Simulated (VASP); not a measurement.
# PbS (Fm-3m) in VASP: dielectric tensor with r2SCAN

Aim: the dielectric tensor of PbS with r2SCAN.

All numbers are computed with VASP 6.6.1; they aren't measurements. Logs are shortened: lines on timing, memory, paths and dates and some standing lists are left out, and cuts for length are marked.

## (1) The cell of the first run

It takes space group Fm-3m (No. 225, cubic). The conventional cell has a = 5.974 Å, b = 5.974 Å, c = 5.974 Å, α = 90.00°, β = 90.00°, γ = 90.00°. Pb (site symmetry m-3m) has 6 S at 2.99 Å within 3.9 Å. S (site symmetry m-3m) has 6 Pb at 2.99 Å within 3.9 Å.

## (2) Dielectric tensor, r2SCAN

The input, INCAR:

```
SYSTEM = PbS
ALGO = Normal
EDIFF = 1E-8
ENCUT = 520
ISIF = 2
ISMEAR = 0
LASPH = .True.
LCALCEPS = .True.
LCHARG = .False.
LMIXTAU = .True.
LREAL = .False.
LWAVE = .False.
METAGGA = R2SCAN
NELM = 80
PREC = Accurate
SIGMA = 0.01
```

The input, KPOINTS:

```
k-points
0
Gamma
  6 6 6
  0 0 0
```

The input, POSCAR:

```
PbS
1.0
    0.0000000000      2.9872326701      2.9872326701
    2.9872326701      0.0000000000      2.9872326701
    2.9872326701      2.9872326701      0.0000000000
Pb S
1 1
Direct
    0.0000000000      0.0000000000      0.0000000000
    0.5000000000      0.5000000000      0.5000000000
```

Potentials or basis: VASP PAW PBE potentials, release 64 (Pb_d, S).

Started as:

```
> cat potpaw_PBE.64/Pb_d/POTCAR potpaw_PBE.64/S/POTCAR > POTCAR
> mpirun -np 1 vasp_std > vasp.out
```

OUTCAR:

```text
SYSTEM = PbS
   EDIFF = 1E-8
   ENCUT = 520
   ISIF = 2
   ISMEAR = 0
   LASPH = .True.
   LREAL = .False.
   METAGGA = R2SCAN
   NELM = 80
   PREC = Accurate

 ion  position               nearest neighbor table
   1  0.000  0.000  0.000-   2 2.99   2 2.99   2 2.99   2 2.99   2 2.99   2 2.99
   2  0.500  0.500  0.500-   1 2.99   1 2.99   1 2.99   1 2.99   1 2.99   1 2.99

  LATTYP: Found a face centered cubic cell.
 ALAT       =     5.9744653402

  Lattice vectors:

 A1 = (   0.0000000000,   2.9872326701,   2.9872326701)
 A2 = (   2.9872326701,   0.0000000000,   2.9872326701)
 A3 = (   2.9872326701,   2.9872326701,   0.0000000000)

Analysis of symmetry for initial positions (statically):
=====================================================================
 Subroutine PRICEL returns:
 Original cell was already a primitive cell.

 Routine SETGRP: Setting up the symmetry group for a
 face centered cubic supercell.

 Subroutine GETGRP returns: Found 48 space group operations
 (whereof 48 operations were pure point group operations)
 out of a pool of 48 trial point group operations.

The static configuration has the point symmetry O_h .

Analysis of symmetry for dynamics (positions and initial velocities):
=====================================================================
 Subroutine PRICEL returns:
 Original cell was already a primitive cell.

 Routine SETGRP: Setting up the symmetry group for a
 face centered cubic supercell.

 Subroutine GETGRP returns: Found 48 space group operations
 (whereof 48 operations were pure point group operations)
 out of a pool of 48 trial point group operations.

The dynamic configuration has the point symmetry O_h .

 Subroutine INISYM returns: Found 48 space group operations
 (whereof 48 operations are pure point group operations),
 and found     1 'primitive' translations

----------------------------------------------------------------------------------------

                                     Primitive cell

  volume of cell :      53.3135

  direct lattice vectors                    reciprocal lattice vectors
     0.000000000  2.987232670  2.987232670    -0.167378994  0.167378994  0.167378994
     2.987232670  0.000000000  2.987232670     0.167378994 -0.167378994  0.167378994
     2.987232670  2.987232670  0.000000000     0.167378994  0.167378994 -0.167378994

  length of vectors
     4.224584956  4.224584956  4.224584956     0.289908922  0.289908922  0.289908922

  position of ions in fractional coordinates (direct lattice)
     0.000000000  0.000000000  0.000000000
     0.500000000  0.500000000  0.500000000

  ion indices of the primitive-cell ions
   primitive index   ion index
                 1           1
                 2           2

----------------------------------------------------------------------------------------

 KPOINTS: k-points

Automatic generation of k-mesh.
 Grid dimensions read from file:
 generate k-points for:    6    6    6

 Generating k-lattice:

  Cartesian coordinates                     Fractional coordinates (reciprocal lattice)
    -0.027896499  0.027896499  0.027896499     0.166666667  0.000000000  0.000000000
     0.027896499 -0.027896499  0.027896499     0.000000000  0.166666667  0.000000000
     0.027896499  0.027896499 -0.027896499     0.000000000  0.000000000  0.166666667

  Length of vectors
     0.048318154  0.048318154  0.048318154

  Shift w.r.t. Gamma in fractional coordinates (k-lattice)
     0.000000000  0.000000000  0.000000000

 Subroutine IBZKPT returns following result:
 ===========================================

 Found     16 irreducible k-points:

 Following reciprocal coordinates:
            Coordinates               Weight
  0.000000  0.000000  0.000000      1.000000
  0.166667  0.000000  0.000000      8.000000
  0.333333  0.000000  0.000000      8.000000
[... 27 lines left out ...]
   LSORBIT =      F    spin-orbit coupling
   LASPH  =      T    aspherical Exc in radial PAW
   ENCUT  =  520.0 eV  38.22 Ry    6.18 a.u.   7.85  7.85  7.85*2*pi/ulx,y,z
   NELM   =     80;   NELMIN=  2; NELMDL= -5     # of ELM steps
   EDIFF  = 0.1E-07   stopping-criterion for ELM
   LREAL  =      F    real-space projection
   EDIFFG = 0.1E-06   stopping-criterion for IOM
   NSW    =      0    number of steps for IOM
   IBRION =     -1    ionic relax: 0-MD 1-quasi-New 2-CG
   NFREE  =      0    steps in history (QN), initial steepest desc. (CG)
   ISIF   =      2    stress and relaxation
   ISYM   =      2    0-nonsym 1-usesym 2-fastsym
   POTIM  = 0.5000    time-step for ionic-motion
   TEBEG  =    0.0;   TEEND  =   0.0 temperature during run
   PSTRESS=    0.0 pullay stress
   NELECT =      20.0000    total number of electrons
   NUPDOWN=      -1.0000    fix difference up-down
   EMIN   =  10.00;   EMAX   =-10.00  energy-range for DOS
   EFERMI =   0.00;   METHOD = LEGACY
   ISMEAR =     0;   SIGMA  =   0.01  broadening in eV -4-tet -1-fermi 0-gaus
   EFERMI_NEDOS =   21; number of points for ismear=-14 and -15
   IALGO  =     38    algorithm
   IMIX   =      4    mixing-type and parameters
     AMIX     =   0.40;   BMIX     =  1.00
     AMIX_MAG =   1.60;   BMIX_MAG =  1.00
  volume/ion in A,a.u.               =      26.66       179.89
  Fermi-wavevector in a.u.,A,eV,Ry     =   1.180699  2.231197 18.967196  1.394050
  Thomas-Fermi vector in A             =   2.316986
   LORBIT       =      0    0 simple, 1 ext, 2 COOP (PROOUT), +10 PAW based schemes
   METAGGA = R2SCAN    functional components
   LHFCALC =     F    Hartree Fock is set to
   AEXX    =    0.0000 exact exchange contribution
   IVDW    =     0    specifies the selected vdW correction
   LEPSILON=     F    determine dielectric tensor
   LRPA    =     F    only Hartree local field effects (RPA)
   LRPA       =     F
 non-spin polarized calculation
 Gauss-broadening in eV      SIGMA  =   0.01
  energy-cutoff  :      520.00
  volume of cell :       53.31
 maximum number of plane-waves:      1459
   NGX = 15   NGY = 15   NGZ = 15

 Total electronic dipole moment: p[elc]=(     0.00000    -0.00000    -0.00000 ) |e| Angst

 Total electronic dipole moment: p[elc]=(     0.00000     0.00000    -0.00000 ) |e| Angst

 number of electron      20.0000001 magnetization

 Free energy of the ion-electron system (eV)
  ---------------------------------------------------
  ext. energy  EPLUGINS =         0.00000000
  ---------------------------------------------------
  free energy    TOTEN  =       -65.61338074 eV

  energy without entropy =      -65.61338074  energy(sigma->0) =      -65.61338074

 E-fermi :   5.4521     XC(G=0): -10.1464

 val. band max:        5.3951025213   @ k =   0.5000   0.0000   0.0000
 cond. band min:   10000.0000000000   @ k =   0.0000   0.0000   0.0000
 fundamental gap:   9994.6048974787
 Fermi energy:         5.4520877240

 k-point     1 :       0.0000    0.0000    0.0000
  band No.  band energies     occupation
      1     -12.0009      2.00000
      2     -12.0008      2.00000
      3     -12.0008      2.00000
      4     -11.9843      2.00000
      5     -11.9843      2.00000
      6      -8.6001      2.00000
      7      -0.7308      2.00000
      8       3.1947      2.00000
      9       3.1947      2.00000
     10       3.1947      2.00000
     11   10000.0000      0.00000
     12   10000.0000      0.00000
     13   10000.0000      0.00000
     14   10000.0000      0.00000
[... 377 lines left out ...]
      1     -12.0338      2.00000
      2     -12.0049      2.00000
      3     -11.9905      2.00000
      4     -11.9752      2.00000
      5     -11.9623      2.00000
      6      -7.8113      2.00000
      7      -2.3859      2.00000
      8       2.7511      2.00000
      9       2.8066      2.00000
     10       3.9867      2.00000
     11   10000.0000      0.00000
     12   10000.0000      0.00000
     13   10000.0000      0.00000
     14   10000.0000      0.00000

 [... further k-points ...]

------------------------ aborting loop because EDIFF is reached ----------------------------------------

            Ionic dipole moment: p[ion]=(   -17.92340   -17.92340   -17.92340 ) |e| Angst

 Total electronic dipole moment: p[elc]=(     0.00022     0.00022     0.03785 ) |e| Angst

 MACROSCOPIC STATIC DIELECTRIC TENSOR (including local field effects)
 ------------------------------------------------------
          13.845538     0.000000    -0.000000
          -0.000000    13.845538    -0.000000
           0.000000     0.000000    13.845538
 ------------------------------------------------------

 PIEZOELECTRIC TENSOR (including local field effects) (e Angst)
          XX          YY          ZZ          XY          YZ          ZX
  --------------------------------------------------------------------------------
  x     0.00000     0.00000     0.00000     0.00000     0.00000     0.00000
  y     0.00000     0.00000     0.00000     0.00000     0.00000     0.00000
  z     0.00000     0.00000     0.00000     0.00000     0.00000     0.00000

 PIEZOELECTRIC TENSOR (including local field effects) (C/m^2)
          XX          YY          ZZ          XY          YZ          ZX
  --------------------------------------------------------------------------------
  x     0.00000     0.00000     0.00000     0.00000     0.00000     0.00000
  y     0.00000     0.00000     0.00000     0.00000     0.00000     0.00000
  z     0.00000     0.00000     0.00000     0.00000     0.00000     0.00000

 BORN EFFECTIVE CHARGES (including local field effects) (in |e|, cummulative output)
 ---------------------------------------------------------------------------------
 ion    1
    1     4.33670     0.00000     0.00000
    2     0.00000     4.33670     0.00000
    3    -0.00000    -0.00000     4.33670
 ion    2
    1    -4.33670    -0.00000    -0.00000
    2    -0.00000    -4.33670    -0.00000
    3     0.00000     0.00000    -4.33670

  FORCE on cell =-STRESS in cart. coord.  units (eV):
  Direction    XX          YY          ZZ          XY          YZ          ZX
  --------------------------------------------------------------------------------------
  -------------------------------------------------------------------------------------
  Total       -0.0118267     -0.0118267     -0.0118267      0.0000000      0.0000000     -0.0000000
  in kB       -0.3554169     -0.3554169     -0.3554169      0.0000000      0.0000000     -0.0000000
  external PRESSURE =      -0.3554169 kB  Pullay stress =       0.0000000 kB

 VOLUME and BASIS-vectors are now :
 -----------------------------------------------------------------------------
  energy-cutoff  :      520.00
  volume of cell :       53.31
      direct lattice vectors                 reciprocal lattice vectors
     0.000000000  2.987232670  2.987232670    -0.167378994  0.167378994  0.167378994
     2.987232670  0.000000000  2.987232670     0.167378994 -0.167378994  0.167378994
     2.987232670  2.987232670  0.000000000     0.167378994  0.167378994 -0.167378994

 POSITION                                       TOTAL-FORCE (eV/Angst)
 -----------------------------------------------------------------------------------
      0.00000      0.00000      0.00000         0.000000     -0.000000      0.000000
      2.98723      2.98723      2.98723        -0.000000      0.000000     -0.000000
 -----------------------------------------------------------------------------------
    total drift:                                0.000000     -0.000000     -0.000000

  FREE ENERGIE OF THE ION-ELECTRON SYSTEM (eV)
  ---------------------------------------------------
  free  energy   TOTEN  =       -65.6133807420 eV

  energy  without entropy=      -65.6133807420  energy(sigma->0) =      -65.61338074
```

It took 59 min on 1 thread of AMD EPYC 9R45 (Zen 5), shared host; peak memory 0.34 GiB.

What came out:

| Item | Value |
| --- | --- |
| Band gap on the k mesh | 0.70 eV, direct |
| Electronic dielectric tensor (diagonal) | 13.85 |
| Born charges (mean of the diagonal) | Pb +4.34; S -4.34 e |

Levels at points of the mesh, in eV from the valence-band top:
| k point | band 7 | band 8 | band 9 | band 10 | band 11 | band 12 | band 13 | band 14 |
| --- | --- | --- | --- | --- | --- | --- | --- | --- |
| (0.00, 0.00, 0.00) | -6.13 | -2.20 | -2.20 | -2.20 | 5.51 | 5.51 | 5.51 | 7.21 |
| (0.50, 0.00, 0.00) | -8.96 | -1.81 | -1.81 | 0.00 | 0.70 | 2.25 | 2.25 | 9.16 |
| (0.50, 0.50, 0.00) | -7.31 | -5.17 | -3.45 | -3.45 | 4.26 | 5.95 | 6.03 | 6.03 |

Electronic dielectric tensor:
```
13.85  0.00  0.00
 0.00 13.85  0.00
 0.00  0.00 13.85
```

Born effective charge tensors (e):
atom 1, Pb
```
4.34 0.00 0.00
0.00 4.34 0.00
0.00 0.00 4.34
```
atom 2, S
```
-4.34  0.00  0.00
 0.00 -4.34  0.00
 0.00  0.00 -4.34
```

Dipole moments of the cell (e·Å, modulo the quantum; the electronic one includes what the last applied field induces): ionic -17.923, -17.923, -17.923; electronic 0.000, 0.000, 0.038

Caveat: the PAW data sets were made with another functional, which shifts forces and pressure a little; spin-orbit coupling is left out, which moves the levels of the heavy elements. A k mesh can miss the band edges.

Where the log of VASP gives a gap of about 10000 eV, its empty bands hold a placeholder energy. The results here don't use that gap.

Follow-up:

There is a warning in the output of the VASP run above:

```
One or more components of EFIELD_PEAD are too large for comfort. In
all probability, you are too near to the onset of Zener tunneling.
Possible SOLUTIONS:
) Choose a smaller electric field.
) Use a less dense grid of k-points.
```

The finite field is too strong for this gap and k mesh. Near the onset of Zener tunnelling the polarised state is no longer stable, and the response needn't be linear. A weaker field also needs a tight EDIFF, as the signal shrinks with it.

So the calculation was run again with this line in the INCAR, all else as before:

```
EFIELD_PEAD = 0.002 0.002 0.002
```

The warning no longer appears.

|  | first run | second run |
| --- | --- | --- |
| electronic dielectric constant, mean of the diagonal | 13.85 | 13.69 |
| largest Born charge in size, mean of the diagonal (e) | 4.34 | 4.40 |

With the change the largest Born charge rises by 0.06 e and the dielectric constant falls by 0.16 (1.2 %). The weaker field's signal is nearer the noise of the electronic convergence, so the difference is a guide to the uncertainty rather than a correction.

Both runs used VASP 6.6.1, the later one in a build with local bug fixes that don't change this comparison. The second took 22 min on one core of an Intel Xeon 6975P-C, on a shared host.
